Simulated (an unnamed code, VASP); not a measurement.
# TiTe2 in two plane-wave programs

One calculation is typed for both programs; each brings its own data sets. How far apart do they land? The cell is taken from a series of runs on this material, whose earlier steps may have relaxed, scaled, displaced or heated it; both programs get it as it stands.

Calculated with the unnamed code; plane waves, with VASP 6.6.1 beside it; PBE.

## Step 1: Set-up

The cell holds 3 atoms: 1 Ti and 2 Te. Cell: a = 3.898 Å, b = 3.898 Å, c = 31.000 Å, α = 90.0°, β = 90.0°, γ = 120.0°. Vacuum lies along c.

## Step 2: unnamed code: zone-centre phonons, PBE, pair 1

The unnamed code runs on its PAW soft_1 files.

Second derivatives magnify differences that forces hide, and they need a tight electronic threshold.

Contents of input.yaml:

```yaml
crystal:
  lattice:
    - [3.8977833297, 0.0, 0.0]
    - [-1.9488916648, 3.3755793819, 0.0]
    - [0.0, 0.0, 31.0]
  atoms:
    - { symbol: Ti, position: [0.3333333333, 0.6666666667, 0.3225806452] }
    - { symbol: Te, position: [0.6666666667, 0.3333333333, 0.378893475] }
    - { symbol: Te, position: [0.6666666667, 0.3333333333, 0.2662678153] }
  periodic: [true, true, false]
kpoints:
  mp_grid: { grid: [12, 12, 1] }
hamiltonian:
  xc: pbe
  pseudopotentials: { kind: paw, paw: { folder: soft_1 } }
scf:
  occupations: { method: fixed }
output:
  eigenvalues: true
phonons:
  method: dfpt
```

Command:

```console
$ dft run input.yaml --threads 4 --pin off --max-ram 16384MiB --backend cpu --events-out ev --progress --plain --runs-dir out
```

Numbers of over 12 decimals in the logs are rounded to 6 here.

The program printed:

```text
Warning: crystal.symmetry: narrowed to the stabiliser of the run's FFT grids — unitary ops 12 → 6. A phonons.method: dfpt run fills in the rows of the dynamical matrix that it does not solve by its symmetry operations, which is exact only for operations that map its FFT grids onto themselves: filled in by any other, the frequencies could depend on the order in which like atoms are typed, or, by more than the grids' own error, on where the crystal sits among the grids' points. Excluded: 6 operations. The run can therefore solve more perturbations, solve them on more k-points, or both, and cost more. [rest of the remark cut]
Engine: dft, aarch64-unknown-linux-gnu
Pseudopotentials: kind: paw
Pseudopotential: Ti, paw, valence charge 12, recommended cutoff 420 eV (normal), soft_1/Ti.paw
Pseudopotential: Te, paw, valence charge 16, recommended cutoff 420 eV (normal), soft_1/Te.paw
Functional definition: PBE
  parameter kappa = 0.804
  parameter beta = 0.066725
  exchange = pbe_x(kappa = kappa, mu = beta*pi^2/3)
  correlation = pbe_c(beta = beta)
Crystal: 3 atoms, lattice volume = 407.876 Å³
Basis set: ecut = 420 eV, 8035 PW (Γ), exchange–correlation on 54×54×432 points (8 copies of the dense FFT grid, shifted against one another)
Bands: 27, of which v1, the nominal top of the filled ones, is band 22 counted from 1 (21 counted from 0)
Symmetry: 12 space group operations
k-points: 43 of 144 (irreducible under 2 space group operations, time reversal used)
Non-local potential: Ti, projectors of the file, l = 0: 3, l = 1: 2, l = 2: 3, l = 3: 1
Non-local potential: Te, projectors of the file, l = 0: 2, l = 1: 2, l = 2: 2, l = 3: 1
PAW form: soft (Blöchl's): semilocal exchange-correlation on the pseudo side does not see the compensation charge
PAW one-centre angular grid: Ti, 590 points (default); XC on 64 Gauss nodes
PAW one-centre angular grid: Te, 590 points (default); XC on 64 Gauss nodes
Initial density: superposition of atomic densities (neutral atoms: chi_scale 0, normalization atom)
Initial wavefunctions: pseudopotential atomic-orbital guess
Functional: x = pbe(κ = 0.804, μ = 0.219515), c = pbe(β = 0.066725)
iter 1 solved again at ethr=2.39e-3 eV; its pass at ethr=3.10e-3 eV (dr2=1.05e0 eV) is discarded
SCF iter   1: F=—  HF=-16461.654533 eV  |F-HF|=—  |Δ(HF+E_count)|=         —  Δρ=1.56e-2  dr2=1.05e0  ethr=2.39e-3  ⟨swp⟩=1.5  Hψ=6912  notcnv=0  defer=91
preconditioner: auto → Resta (q_TF=auto, 1.882 Å⁻¹)  ε∞=2.5  [insulator: Δε(μ)=0.410 eV  Ē_g=5.987 eV  n_scr=36 (ndim 8)  ℏωp=7.4 eV  f_vac=0.748  ε∞_Penn≈2.5  vacuum switching on, ρ_ref=2.6e-3 e/Å³]
SCF iter   2: F=—  HF=-16461.524548 eV  |F-HF|=—  |Δ(HF+E_count)|=   1.30e-1  Δρ=1.06e-2  dr2=8.00e-1  ethr=2.39e-3  ⟨swp⟩=4.5  Hψ=2453  notcnv=0  defer=92
SCF iter   3: F=—  HF=-16461.654648 eV  |F-HF|=—  |Δ(HF+E_count)|=   1.30e-1  Δρ=1.49e-2  dr2=1.94e0  ethr=1.82e-3  ⟨swp⟩=4.3  Hψ=2196  notcnv=0  defer=104  recentre
SCF iter   4: F=—  HF=-16461.461591 eV  |F-HF|=—  |Δ(HF+E_count)|=   1.93e-1  Δρ=2.20e-3  dr2=2.09e-2  ethr=1.82e-3  ⟨swp⟩=3.7  Hψ=1963  notcnv=0  defer=115
SCF iter   5: F=—  HF=-16461.462680 eV  |F-HF|=—  |Δ(HF+E_count)|=   1.09e-3  Δρ=1.24e-3  dr2=1.05e-2  ethr=4.74e-5  ⟨swp⟩=4.0  Hψ=2420  notcnv=0  defer=127
SCF iter   6: F=—  HF=-16461.462340 eV  |F-HF|=—  |Δ(HF+E_count)|=   3.40e-4  Δρ=6.87e-4  dr2=3.72e-3  ethr=2.39e-5  ⟨swp⟩=4.1  Hψ=1709  notcnv=0  defer=127
SCF iter   7: F=—  HF=-16461.462103 eV  |F-HF|=—  |Δ(HF+E_count)|=   2.37e-4  Δρ=3.51e-4  dr2=9.63e-4  ethr=8.47e-6  ⟨swp⟩=2.3  Hψ=1489  notcnv=0  defer=126
SCF iter   8: F=—  HF=-16461.462005 eV  |F-HF|=—  |Δ(HF+E_count)|=   9.78e-5  Δρ=1.01e-4  dr2=8.11e-5  ethr=2.19e-6  ⟨swp⟩=2.3  Hψ=1453  notcnv=0  defer=128
SCF iter   9: F=—  HF=-16461.461987 eV  |F-HF|=—  |Δ(HF+E_count)|=   1.87e-5  Δρ=2.19e-5  dr2=4.33e-6  ethr=1.84e-7  ⟨swp⟩=2.4  Hψ=1579  notcnv=0  defer=121
SCF iter  10: F=—  HF=-16461.462051 eV  |F-HF|=—  |Δ(HF+E_count)|=   6.43e-5  Δρ=4.40e-6  dr2=1.40e-7  ethr=9.84e-9  ⟨swp⟩=2.6  Hψ=1958  notcnv=0  defer=117
SCF iter  11: F=—  HF=-16461.462051 eV  |F-HF|=—  |Δ(HF+E_count)|=   1.13e-8  Δρ=1.19e-6  dr2=1.14e-8  ethr=3.19e-10  ⟨swp⟩=3.0  Hψ=1853  notcnv=0  defer=115
SCF iter  12: F=-16461.462051 eV  HF=-16461.462051 eV  |F-HF|=4.73e-11  |Δ(HF+E_count)|=  4.47e-10  Δρ=9.82e-8  dr2=7.23e-11  ethr=1.00e-12  ⟨swp⟩=23.8  Hψ=12543  notcnv=0
SCF 1 converged in 12 iterations: F = -16461.462051 eV  dr2 = 7.23e-11
  greatest PAW one-centre occupation: 0.999 electrons in one spin orbital (limit 2), on the Ti atom at site 0 (counted from 0), in its partial waves of l = 0
DFPT response loops at Γ: preconditioner auto → none (the input reference at scf.mixing.eps_inf says where Resta's filter doesn't serve); β = 0.50; Broyden in place of MSR1
SCF converged after 12 iterations
Free energy (F): -16461.462051 eV
Harris-Foulkes:  -16461.462051 eV  (|F-HF|=4.73e-11)
Internal energy: -16461.462051 eV  (E = F + TS)
E sigma→0 (E₀):  -16461.462051 eV
Fermi energy:    -5.600482 eV
--- Per-component energies (eV) ---
  E_band       = -1335.635131
  E_kinetic    = 621.171198
  E_local      = -83393.049667  (includes V_loc(G=0)·N_el)
  E_nonlocal   = 193.107728
  E_hartree    = 41278.401071
  E_xc         = -359.055314
  E_vxc        = -346.557965  (∫ρ·V_xc dr)
  E_paw        = -10385.490042  (= ΣΔE_a)
  E_vpaw       = -967.109069  (= ΣTr[D̂ρ^β])
  E_aug_tail   = 0.000106  (compensation charges beyond the density's cutoff)
  E_ewald      = 35583.452869
  E_smearing   = -0.000000  (= −TS)
  E_closure    = 0.000000  (closes the sum)
  Σ components = -16461.462051   (vs F -16461.462051, Δ=0.00e0)
--- Band table (eV; the first three rows and the last of 43) ---
  k-point 0: bands = [... 18 lower, -6.4072, -5.9735, -5.6399, -5.6399, -4.4485, -2.9493, -2.9493, -2.8149, ... 1 higher]
  k-point 1: bands = [... 18 lower, -6.3826, -6.1135, -5.7378, -5.6279, -4.4992, -3.1736, -3.0683, -2.9395, ... 1 higher]
  k-point 2: bands = [... 18 lower, -6.5088, -6.3156, -5.9775, -5.6930, -4.6713, -3.4130, -3.4062, -3.2345, ... 1 higher]
  k-point 42: bands = [... 18 lower, -7.9378, -7.4371, -7.1972, -5.8378, -4.9269, -3.9490, -3.6585, -3.1624, ... 1 higher]
--- Phonons (Γ-DFPT): 6 representative perturbations + reference, on 43 of 144 k-points (Σ response iterations 26) ---
  ASR residual: 2.356e-4 → 0.000e0 eV/Å²; symmetrization residual: 1.868e-5 eV/Å²
  The last average, over the group as it would stand without the narrowing to the FFT grids, took up to 2.881e-6 eV/Å² of the zone centre's force constants
  ASR residual per site (eV/Å²): 2.36e-4 4.99e-5 4.41e-5
  Γ frequencies (cm⁻¹): 0.00 0.00 0.00 44.95 44.95 144.99 193.89 193.89 226.47
  non-analytic LO–TO correction: not included (Born effective charges unavailable; polar crystals: no LO–TO splitting at Γ)
```

It took 1.8 min on 4 threads of Arm Neoverse V1, shared host; peak memory 1.9 GiB.

(Continued in part 2 of 3.)

[Lines on the potential files, build, host, timing and source positions are cut from VASP's logs without a mark.]

[Logs are printed without paths, hosts, clocks, repeated set-up lines and the standing remarks that a program may print on its own settings, such as how far it seeks lower states.]

[Hosts, paths, dates, database ids (printed as entryN), source tags and the programs' standing remarks are cut or masked in the printed files.]

[VASP runs that did not converge can be left out without a line of their own.]
